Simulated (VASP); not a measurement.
# A VASP study of Al2O3 (Corundum) (LDA): structure first, properties next, part 11 of 11

What structure and properties does LDA give Al2O3 (Corundum), and how near are they to the measured ones? The start is a cell from a database of measured crystal structures.

VASP 6.6.1, plane waves and PAW; the level of theory is named at each step.

So far, least gap on mesh and path (eV): step 6 (bands along the symmetry lines (LDA)) 6.40; step 13 (band structure (TB-mBJ)) 8.17.

## 14. Bands along the symmetry lines (LDA) with a changed input (continued)

Level of this step: LDA; plane waves and PAW (Al, O) (VASP).

The electronic bands at the labelled points (eV, zero at the valence-band top; v1 is the highest filled band, c1 the lowest empty one):

| point | v4 | v3 | v2 | v1 | c1 | c2 | c3 | c4 |
| --- | --- | --- | --- | --- | --- | --- | --- | --- |
| Γ | -0.52 | -0.04 | -0.04 | 0.00 | 6.40 | 9.07 | 10.76 | 11.52 |
| 0.45 of the way | -0.78 | -0.43 | -0.13 | -0.10 | 7.45 | 9.93 | 10.14 | 10.77 |
| L | -0.94 | -0.94 | -0.28 | -0.28 | 9.45 | 9.45 | 9.72 | 9.72 |
| 0.55 of the way | -0.87 | -0.87 | -0.33 | -0.33 | 9.39 | 9.39 | 9.89 | 9.89 |
| B1 | -0.88 | -0.88 | -0.52 | -0.52 | 9.70 | 9.70 | 10.12 | 10.12 |
| jump to B | -0.88 | -0.88 | -0.52 | -0.52 | 9.70 | 9.70 | 10.12 | 10.12 |
| 0.45 of the way | -0.94 | -0.94 | -0.58 | -0.58 | 9.53 | 9.53 | 10.68 | 10.68 |
| Z | -0.39 | -0.39 | -0.39 | -0.39 | 8.73 | 8.73 | 10.99 | 10.99 |
| 0.45 of the way | -0.53 | -0.53 | -0.13 | -0.13 | 7.48 | 9.16 | 10.54 | 11.49 |
| Γ | -0.52 | -0.04 | -0.04 | 0.00 | 6.40 | 9.07 | 10.76 | 11.52 |
| 0.55 of the way | -0.89 | -0.56 | -0.22 | -0.10 | 8.24 | 9.69 | 10.17 | 10.46 |
| X | -0.92 | -0.89 | -0.59 | -0.29 | 9.52 | 9.57 | 9.70 | 10.08 |
| jump to Q | -0.92 | -0.89 | -0.59 | -0.29 | 9.52 | 9.57 | 9.70 | 10.08 |
| 0.55 of the way | -0.98 | -0.90 | -0.77 | -0.27 | 9.51 | 9.79 | 9.82 | 10.25 |
| F | -1.05 | -0.94 | -0.77 | -0.26 | 9.44 | 9.82 | 9.94 | 10.45 |
| 0.45 of the way | -1.06 | -0.90 | -0.79 | -0.31 | 9.53 | 9.82 | 10.01 | 10.36 |
| P1 | -1.06 | -0.89 | -0.77 | -0.48 | 9.71 | 9.78 | 10.21 | 10.45 |
| 0.55 of the way | -0.76 | -0.70 | -0.51 | -0.50 | 9.20 | 9.21 | 10.72 | 11.09 |
| Z | -0.39 | -0.39 | -0.39 | -0.39 | 8.73 | 8.73 | 10.99 | 10.99 |
| jump to L | -0.94 | -0.94 | -0.28 | -0.28 | 9.45 | 9.45 | 9.72 | 9.72 |
| 0.55 of the way | -1.10 | -0.84 | -0.50 | -0.40 | 9.27 | 9.56 | 9.99 | 10.22 |
| P | -1.06 | -0.89 | -0.77 | -0.48 | 9.71 | 9.78 | 10.21 | 10.45 |

Of the projections kept (Al, O), the largest for each band there, as a share of the weight inside these atoms' spheres; weight between the spheres isn't counted:

| point | v4 | v3 | v2 | v1 | c1 | c2 | c3 | c4 |
| --- | --- | --- | --- | --- | --- | --- | --- | --- |
| Γ | O 0.98 | O 0.97 | O 0.97 | O 0.96 | O 0.59 | Al 0.61 | Al 0.73 | Al 0.60 |
| L | O 0.96 | O 0.96 | O 0.98 | O 0.98 | O 0.59 | O 0.59 | Al 0.54 | Al 0.54 |
| B1 | O 0.97 | O 0.97 | O 0.97 | O 0.97 | Al 0.50 | Al 0.50 | O 0.56 | O 0.56 |
| B | O 0.97 | O 0.97 | O 0.97 | O 0.97 | Al 0.50 | Al 0.50 | O 0.56 | O 0.56 |
| Z | O 0.98 | O 0.98 | O 0.98 | O 0.98 | O 0.61 | O 0.61 | Al 0.84 | Al 0.84 |
| Γ | O 0.98 | O 0.97 | O 0.97 | O 0.96 | O 0.59 | Al 0.61 | Al 0.73 | Al 0.60 |

Against the sound run “Bands along the symmetry lines (LDA)”, the energy at zero smearing moves by +0.0 meV an atom, the pressure by -0.00 GPa and the gap by +0.00 eV.

## 15. What came out

```yaml
relaxed_volume: 8.348 Å³/atom
relaxed_conventional_cell_a_b_c: 4.734, 4.734, 12.903 Å; angles 90.0, 90.0, 120.0°
space_group_after_relaxing_within_0p02_a: R-3c (No. 167)
band_gap: 6.40 eV, direct
gap_among_the_points_of_the_dos_mesh_alone_an_upper_bound: 6.40 eV
highest_zone_centre_mode: 755 cm⁻¹
bulk_modulus_hill: 257 GPa
shear_modulus_hill: 164 GPa
debye_temperature_from_the_elastic_constants: 1033 K
static_dielectric_constant_from_modes_and_born_charges_mean: 9.73
electronic_dielectric_constant_mean: 3.22
strongest_peak_of_eps_2_mean_over_directions: 11.3 eV
eps_1_at_zero_frequency_no_local_fields_mean: 3.32
shallowest_level_of_the_frozen_cores: Al1 2p, 61.6 eV deep
band_gap_tb_mbj: 8.17 eV, direct
```

With LDA, Al2O3 (Corundum) relaxes to 8.348 Å³/atom in space group R-3c (held by the symmetry of the run) and has a direct gap of 6.40 eV. Against the listed cell the volume lies -1.8 % (a -0.6 %, c -0.7 %). Dielectric tensor and Born charges (LDA): The principal values of the electronic dielectric tensor with local fields are 3.19, 3.23 and 3.23. Dielectric tensor and Born charges (LDA): Mean Born effective charge: Al1 2.93, O5 -1.96 e. Band structure (TB-mBJ): On this path the gap is direct, 8.17 eV, with the valence top at Γ and the conduction bottom at Γ. Bands along the symmetry lines (LDA) with a changed input: The path shows a direct gap of 6.40 eV (valence top at Γ, conduction bottom at Γ). The other levels ran on the cell relaxed with LDA, and without spin-orbit coupling unless named. Semilocal functionals usually underestimate gaps. Modes at Γ alone can't show that the crystal is stable at other wave vectors, and the LO-TO splitting is not included. No search among competing phases was made, and a listed structure need not be the one stable at ambient conditions. All values are for a static lattice at zero temperature.

Comparison with the measured values:

| quantity | measured | LDA | TB-mBJ |
| --- | --- | --- | --- |
| lattice constant a (Å) | 4.7594 | 4.734 (-0.5 %) | - |
| lattice constant c (Å) | 12.9921 | 12.903 (-0.7 %) | - |
| band gap (least gap) (eV) | 8.7 | 6.40 (-2.30 eV) | 8.17 (-0.53 eV) |
| Raman mode, A1g (cm⁻¹) | 416.7 | 420 (+0.9 %) | - |
| infrared mode, Eu(1) TO, planar mode (cm⁻¹) | 385 | 390 (+1.4 %) | - |
| infrared mode, Eu(2) TO, planar mode (cm⁻¹) | 440 | 441 (+0.2 %) | - |
| infrared mode, Eu(3) TO, planar mode (cm⁻¹) | 570 | 580 (+1.8 %) | - |
| infrared mode, Eu(4) TO, planar mode (cm⁻¹) | 633 | 635 (+0.3 %) | - |

Measured values from pmc:8509643 (2021), pmc:5906618 (2018), pmc:9693301 (2022) and arxiv:1905.08660 (2019).

**Verdict.** Measured modes were matched to the nearest mode of that symmetry; at LDA, 5 of them have a partner, and the computed frequencies miss them by 0.9 % on average (mean signed +0.9 %), which is good agreement. 2 further measured lines are left out: they lack a usable label, or no computed mode of their label or degeneracy could be paired (by label, or within 15 % without labels). The lattice constant a is off by -0.5 %: good agreement. The lattice constant c is off by -0.7 %: good agreement. For the band gap, of the levels listed nearest comes TB-mBJ (-0.53 eV, good agreement) and farthest LDA (-2.30 eV, a clear miss). An optical gap can lie under the band gap by the exciton's binding. Zero-point and thermal motion shift the measured gap. The grades are ours: good and fair within 0.7 and 1.5 % for the lattice constant a, 0.8 and 2 % for the lattice constant c, 3 and 7 % for the Raman mode and 3 and 7 % for the infrared mode. Zero-point motion and thermal expansion are not in the computed lattice constants, Raman mode and infrared mode.

Measured cost of this study's runs, whether or not they are used above (VASP, Al2O3, 10 atoms), all on 8 MPI ranks of Intel Xeon 6975P-C (Granite Rapids), shared host:

| run | level | k-mesh | cutoff | runs | wall time |
| --- | --- | --- | --- | --- | --- |
| cell relaxation (altered settings) | LDA | 6×6×6 | 520 eV | 1 | 23 s |
| cell relaxation | LDA | 6×6×6 | 520 eV | 2 | 8.8 to 23 s each |
| SCF | LDA | 6×6×6 | 520 eV | 2 | 7.4 to 9 s each |
| SCF and bands | LDA | 6×6×6 | 520 eV | 2 | 27 to 28 s each |
| SCF and DOS | LDA | 9×9×9 | 520 eV | 1 | 23 s |
| DFPT phonons and dielectric response | LDA | 6×6×6 | 520 eV | 1 | 4.1 min |
| finite displacements and strains | LDA | 6×6×6 | 560 eV | 1 | 4.9 min |
| dielectric response | LDA | 7×7×7 | 520 eV | 1 | 1.9 min |
| SCF and optical response | LDA | 9×9×9 | 520 eV | 1 | 54 s |
| SCF and bands | TB-mBJ | 6×6×6 | 520 eV | 1 | 70 s |

[Lines on the potential files, build, host, timing and source positions are cut from VASP's logs without a mark.]

[Logs are printed without paths, hosts, clocks, repeated set-up lines and the standing remarks that a program may print on its own settings, such as how far it seeks lower states.]

[Hosts, paths, dates, database ids (printed as entryN), source tags and the programs' standing remarks are cut or masked in the printed files.]

[A measured line is paired with the nearest computed mode of its activity, which favours agreement.]

[In band tables of VASP the shares of atoms and orbitals are scaled to a sum of 1 inside the atoms' spheres.]
